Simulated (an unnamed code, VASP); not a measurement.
# SnSe2: VASP beside the unnamed code, part 2 of 2

Aim: how closely do two programs agree when they are given the same cell, functional and k mesh? Of the first pair: The structure shown is the end of the unnamed-code relaxation below.

VASP 6.6.1 and the unnamed code.

So far. Step 4 (Comparison): The largest component of a force difference here is 29 meV/Å. A gap on the mesh is an upper bound, since the band edges may lie between its points. Where the cell holds vacuum, a pressure given here is an average over it and none of the material.

## 5. The unnamed code: relaxation, LDA

Level of this step: the unnamed code beside VASP: Kohn-Sham DFT, plane waves, LDA (unnamed code).

The two programs are compared at the cell with which this relaxation starts, whose forces are those of its first step.

The structure compared here is the start of the unnamed-code relaxation; VASP solves that cell, so the two are compared at the walk's first step.

input.yaml reads:

```yaml
crystal:
  lattice:
    - [3.8, 0.0, 0.0]
    - [-1.9, 3.2909, 0.0]
    - [0.0, 0.0, 20.0]
  atoms:
    - { symbol: Sn, position: [0.0, 0.0, 0.5] }
    - { symbol: Se, position: [0.333333, 0.666667, 0.57659] }
    - { symbol: Se, position: [0.666667, 0.333333, 0.42341] }
  periodic: [true, true, false]
kpoints:
  mp_grid: { grid: [9, 9, 1] }
hamiltonian:
  xc: lda
scf:
  occupations: { method: gaussian, width: 0.02 }
output:
  forces: true
  stress: true
  eigenvalues: true
relax:
  adjacent_minimum: "off"
  f_tol: 0.005
  max_steps: 80
  cell: { stress_2d_tol: 0.02 }
```

The run is started by

```
$ dft run input.yaml --threads 2 --pin off --max-ram 5120MiB --backend cpu --events-out ev --progress --plain --runs-dir out
```

Numbers of over 12 decimals in the logs are rounded to 6 here.

The log of the run:

```text
[...]
° read free of the cell's end (the report's vacuum.weakly_bound_levels)
--- Relaxed structure (5 steps of the walk, 4 accepted, 1 SCFs on fresh bases) ---
[...]
cell:  # Å, volume = 368.2741 Å³
    - [3.769530, 0.0, 0]
    - [-1.884765, 3.264509, 0]
    - [0, 0, 29.927200]
  atoms:
    - { symbol: Sn, position: [0, 0, 0.334144] }
    - { symbol: Se, position: [0.333333, 0.666667, 0.386885] }
    - { symbol: Se, position: [0.666667, 0.333333, 0.281403] }
[key lines of the parts left out:]
SCF converged after 6 iterations
Free energy (F): -16646.864022 eV
Fermi energy:    -5.747120 eV
P = ½ c Tr σ = -0.0005 N/m
```

It took 27 s on 2 threads of Arm Neoverse V1, shared host; peak memory 0.58 GiB.

## 6. VASP: single point, LDA, start cell, pair 2

The same cell, functional (in two slightly different forms), mesh and smearing now go to VASP, with its own data sets.

INCAR reads:

```
SYSTEM = SnSe2
PREC = Accurate
ENCUT = 400
EDIFF = 1E-06
NELM = 120
ISMEAR = 0
SIGMA = 0.02
LREAL = .FALSE.
ALGO = Normal
GGA = CA
NBANDS = 19
LORBIT = 11
LWAVE = .FALSE.
LCHARG = .FALSE.
ISIF = 2
LDIPOL = .TRUE.
IDIPOL = 3
DIPOL = 0.5 0.5 0.334
LVHAR = .TRUE.
LASPH = .TRUE.
GGA_COMPAT = .FALSE.
EFERMI = MIDGAP
NELMDL = -8
KPAR = 2
```

POSCAR reads:

```
SnSe2
1.0
    3.8000020000      0.0000000000      0.0000000000
   -1.9000010000      3.2908980000      0.0000000000
    0.0000000000      0.0000000000     29.9272000000
Sn Se
1 2
Direct
    0.0000000000      0.0000000000      0.3341441899
    0.3333333333      0.6666666667      0.3853283969
    0.6666666667      0.3333333333      0.2829599829
```

KPOINTS reads:

```
Automatic mesh
0
Gamma
9 9 1
0 0 0
```

Potentials, in the order of the species: Sn_d and Se (LDA family, release 64).

The run is started by

```
$ mpirun -np 2 vasp_std
```

The log of the run:

```text
[... set-up lines as in an earlier step ...]
 entering main loop
       N       E                     dE             d eps       ncg     rms          rms(c)
DAV:   1     0.167762306521E+03    0.16776E+03   -0.94555E+03   552   0.842E+02
DAV:   2     0.577401277896E+01   -0.16199E+03   -0.15824E+03   597   0.212E+02
DAV:   3    -0.133901645340E+02   -0.19164E+02   -0.19113E+02   581   0.855E+01
DAV:   4    -0.139320409152E+02   -0.54188E+00   -0.54108E+00   615   0.174E+01
[...]
DAV:  22    -0.136097129798E+02   -0.12882E-05   -0.40776E-08   472   0.862E-04    0.152E-04
DAV:  23    -0.136097140576E+02   -0.10779E-05   -0.12227E-08   435   0.400E-04    0.237E-04
DAV:  24    -0.136097146533E+02   -0.59562E-06   -0.63610E-09   431   0.271E-04
   1 F= -.13609715E+02 E0= -.13609715E+02  d E =0.000000E+00
```

Parts of OUTCAR (step 6):

```text
  Total        0.0649093      0.0649093      1.1941796      0.0000000      0.0000000     -0.0000000
  in kB        0.2778774      0.2778773      5.1122947      0.0000000      0.0000000     -0.0000000
  external PRESSURE =       1.8893498 kB  Pullay stress =       0.0000000 kB

 POSITION                                       TOTAL-FORCE (eV/Angst)
 -----------------------------------------------------------------------------------
      0.00000      0.00000     10.00000        -0.000000     -0.000000      0.000000
     -0.00000      2.19393     11.53180        -0.000000     -0.000000      0.399163
      1.90000      1.09697      8.46820         0.000000      0.000000     -0.399163
 -----------------------------------------------------------------------------------
    total drift:                                0.000000      0.000000      0.000071

  FREE ENERGIE OF THE ION-ELECTRON SYSTEM (eV)
  ---------------------------------------------------
  free  energy   TOTEN  =       -13.6097146533 eV

  energy  without entropy=      -13.6097146533  energy(sigma->0) =      -13.60971465

[... 1 part as in an earlier step ...]

[... 2 further parts left out ...]
[key lines of the parts left out:]
E-fermi :  -3.7334
```

The run ends at a pressure of 0.19 GPa, with forces up to 0.40 eV/Å.

## 7. Comparison

What differs besides the data sets and the points named for the pairs above, as far as they apply: the data sets hold 46 valence electrons in the unnamed code (on its default PAW (the set named soft_2) files) and 26 in VASP; the unnamed code takes its cutoff from its data sets, VASP runs at 400 eV. Total energies have different zeros and are not compared.

Forces (eV/Å; atoms numbered as in POSCAR):

```
atom       unnamed x, y, z          VASP x, y, z
 Sn1   0.000, 0.000, 0.000   0.000, 0.000, 0.000
 Se2   0.000, 0.000, 0.369   0.000, 0.000, 0.399
 Se3  0.000, 0.000, -0.369  0.000, 0.000, -0.399
```

The forces differ by 14 meV/Å r.m.s., which is 7.6 % of the r.m.s. force of 0.188 eV/Å (both taken over all components). Where the cell holds vacuum, a pressure given here is an average over it and none of the material.

## 8. The unnamed code: relaxation, LDA

This run makes the geometry at which the two programs are then compared.

The structure compared here is the end of the unnamed-code relaxation.

This is the run of step 5 again, met here at its other cell.

## 9. VASP: single point, LDA, relaxed cell, pair 3

The same cell, functional (in two slightly different forms), mesh and smearing now go to VASP, with its own data sets.

INCAR is that of step 6.

POSCAR reads:

```
SnSe2
1.0
    3.7695304131      0.0000000000      0.0000000000
   -1.8847652065      3.2645090981      0.0000000000
    0.0000000000      0.0000000000     29.9272000000
Sn Se
1 2
Direct
    0.0000000000      0.0000000000      0.3341441899
    0.3333333333      0.6666666667      0.3868853040
    0.6666666667      0.3333333333      0.2814030758
```

KPOINTS is that of step 6.

The run is started by

```
$ mpirun -np 2 vasp_std
```

The log of the run:

```text
[... set-up lines as in an earlier step ...]
 entering main loop
       N       E                     dE             d eps       ncg     rms          rms(c)
DAV:   1     0.164946641838E+03    0.16495E+03   -0.94081E+03   552   0.844E+02
DAV:   2     0.508969410233E+01   -0.15986E+03   -0.15480E+03   627   0.212E+02
[... 22 cycles as in an earlier step ...]
   1 F= -.13628329E+02 E0= -.13628329E+02  d E =-.243788-156
```

Hardware: 2 MPI ranks of Intel Xeon Platinum 8375C at 2.90GHz (Ice Lake), shared host.

From OUTCAR (step 9):

```text
[... 6 parts as in an earlier step ...]

[... 1 further part left out ...]
[key lines of the parts left out:]
E-fermi :  -3.6128
```

The run ends at a pressure of 0.03 GPa, with forces up to 0.029 eV/Å.

## 10. Side by side

What differs besides the data sets and the points named for the pairs above, as far as they apply: the data sets hold 46 valence electrons in the unnamed code (on its default PAW (the set named soft_2) files) and 26 in VASP. Total energies have different zeros and are not compared.

Compared:

```
              quantity  unnamed  VASP  difference
gap on the k mesh (eV)   0.740  0.753      -0.013
```

The largest component of a force difference here is 29 meV/Å. A gap on the mesh is an upper bound, since the band edges may lie between its points. Where the cell holds vacuum, a pressure given here is an average over it and none of the material.

## 11. Summary of results

```json
{"r.m.s. force difference (single point, LDA, relaxed cell, pair 1)": "13 meV/Å", "r.m.s. force difference (single point, LDA, start cell, pair 2)": "14 meV/Å", "r.m.s. force difference (single point, LDA, relaxed cell, pair 3)": "13 meV/Å"}
```

What this shows: The r.m.s. force difference is 14 meV/Å (single point, LDA, start cell, pair 2), beyond the 12 meV/Å picked in this series as the mark of a large difference. The data sets hold unlike numbers of valence electrons (46 in the unnamed code and 26 in VASP), so part of the differences may come from the potentials. What causes the difference of the single point, LDA, relaxed cell, pair 1 pair stays open here. What causes the difference of the single point, LDA, start cell, pair 2 pair stays open here. What causes the difference of the single point, LDA, relaxed cell, pair 3 pair stays open here. Pairs 1 and 3 hold one cell, so they aren't independent. 1 further pair of this series is not shown here. Such differences can come from data sets, numerical settings and the points named under the comparisons, not from the functional's error against experiment.

[Lines on the potential files, build, host, timing and source positions are cut from VASP's logs without a mark.]

[Logs are printed without paths, hosts, clocks, repeated set-up lines and the standing remarks that a program may print on its own settings, such as how far it seeks lower states.]

[Hosts, paths, dates, database ids (printed as entryN), source tags and the programs' standing remarks are cut or masked in the printed files.]

[VASP runs that did not converge can be left out without a line of their own.]
